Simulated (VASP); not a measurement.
Input of a VASP 6.6.1 run:

The input INCAR:

```
PREC = Accurate ; ENCUT = 520
EDIFF = 1E-6 ; ISMEAR = -1
SIGMA = 0.15 ; LREAL = Auto
LASPH = True ; NELM = 60
ALGO = Normal ; ISIF = 2
LWAVE = False ; LCHARG = False
GGA = PE ; NBANDS = 184
```

Contents of KPOINTS:

```
regular mesh
0
Gamma
  1 1 1
```

File POSCAR:

```
Sr32Li
1.0
   12.1600000000      0.0000000000      0.0000000000
    0.0000000000     12.1600000000      0.0000000000
    0.0000000000      0.0000000000     12.1600000000
Sr Li
32 1
Direct
    0.5441776316      0.0107072368     -0.0265542763
    0.7623437500      0.2697450658     -0.0075904605
    0.7556085526     -0.0155674342      0.2381825658
    0.0064473684     -0.0349835526      0.0139226974
    0.2649259868      0.2673766447      0.0447368421
    0.4895476974      0.4879523026     -0.0073930921
    0.7263075658      0.7462500000     -0.0149917763
    0.2564638158     -0.0331250000      0.2416529605
    0.5182154605      0.2147368421      0.2747450658
    0.8073848684      0.5262006579      0.1987993421
    0.5151398026      0.0137993421      0.5126069079
    0.7345970395      0.2306907895      0.5219654605
    0.7785444079      0.0195559211      0.7362253289
    0.0314638158      0.5135773026     -0.0184868421
    0.2575575658      0.7202713816     -0.0099506579
   -0.0113322368      0.2218256579      0.2428618421
    0.1939555921      0.5362664474      0.2492763158
    0.5003947368      0.7486348684      0.2565625000
   -0.0187500000      0.0320394737      0.5005098684
    0.2392680921      0.2430838816      0.4704851974
    0.5133963816      0.4727878289      0.4856414474
    0.7654194079      0.7289884868      0.5282401316
    0.2425740132      0.0419243421      0.7728125000
    0.4771875000      0.2376315789      0.7462171053
    0.7426973684      0.4887582237      0.7491611842
   -0.0039473684      0.7737417763      0.2576973684
    0.0167269737      0.4877055921      0.5010526316
    0.1987911184      0.7372039474      0.5285197368
   -0.0055921053      0.2645723684      0.7444161184
    0.2465789474      0.4889391447      0.7578042763
    0.4867187500      0.7257894737      0.7630098684
   -0.0500740132      0.7192434211      0.7668009868
    0.4709539474      0.4527302632      0.2461184211
```

Potentials or basis: VASP PAW PBE potentials, release 64 (Sr_sv, Li_sv).

The run is started by

```console
$ cat potpaw_PBE.64/Sr_sv/POTCAR potpaw_PBE.64/Li_sv/POTCAR > POTCAR
$ mpirun -np 1 vasp_gam > vasp.out
```

(1) What does it give for the band gap on the k mesh?

(2) Predict the largest force.

Answers

(1) zero (an odd number of electrons rules out a gap without spin polarisation).

(2) 0.966 eV/Å.

Caveat: the k points lie up to 0.52 Å⁻¹ apart, too coarse for converged energies and pressures of a metal.

Time and hardware: the PBE single point behind this (33 atoms in its input) took 25 min (wall time) on one MPI rank of Intel Xeon Platinum 8375C (Ice Lake). The host was shared, so the time is rough.

A closer look at the VASP input:

There is a warning in the output of the VASP run above:

```
Your highest band is occupied at some k-points! Unless you are
performing a calculation for an insulator or semiconductor, without
unoccupied bands, you have included TOO FEW BANDS!! Please increase
the parameter NBANDS in file INCAR to ensure that the highest band
is unoccupied at all k-points. It is always recommended to include
a few unoccupied bands to accelerate the convergence of
molecular-dynamics runs (even for insulators or semiconductors),
since the presence of unoccupied bands improves wavefunction
prediction and helps to suppress 'band-crossings'.
```

With 184 bands the highest one wasn't always empty. A run without an empty band can't tell whether further states should be occupied, and if they should, its results are off.

So the calculation was run again with this line in the INCAR, all else as before:

```
NBANDS = 258
```

The warning no longer appears.

|  | first run | second run |
| --- | --- | --- |
| largest force on an atom (eV/Å) | 0.966 | 0.968 |

Here the values hardly move, which could only be known by checking.

Both runs used VASP 6.6.1, the later one in a build with local bug fixes. The second took 8.0 min on one core of an Intel Xeon 6975P-C, on a shared host.
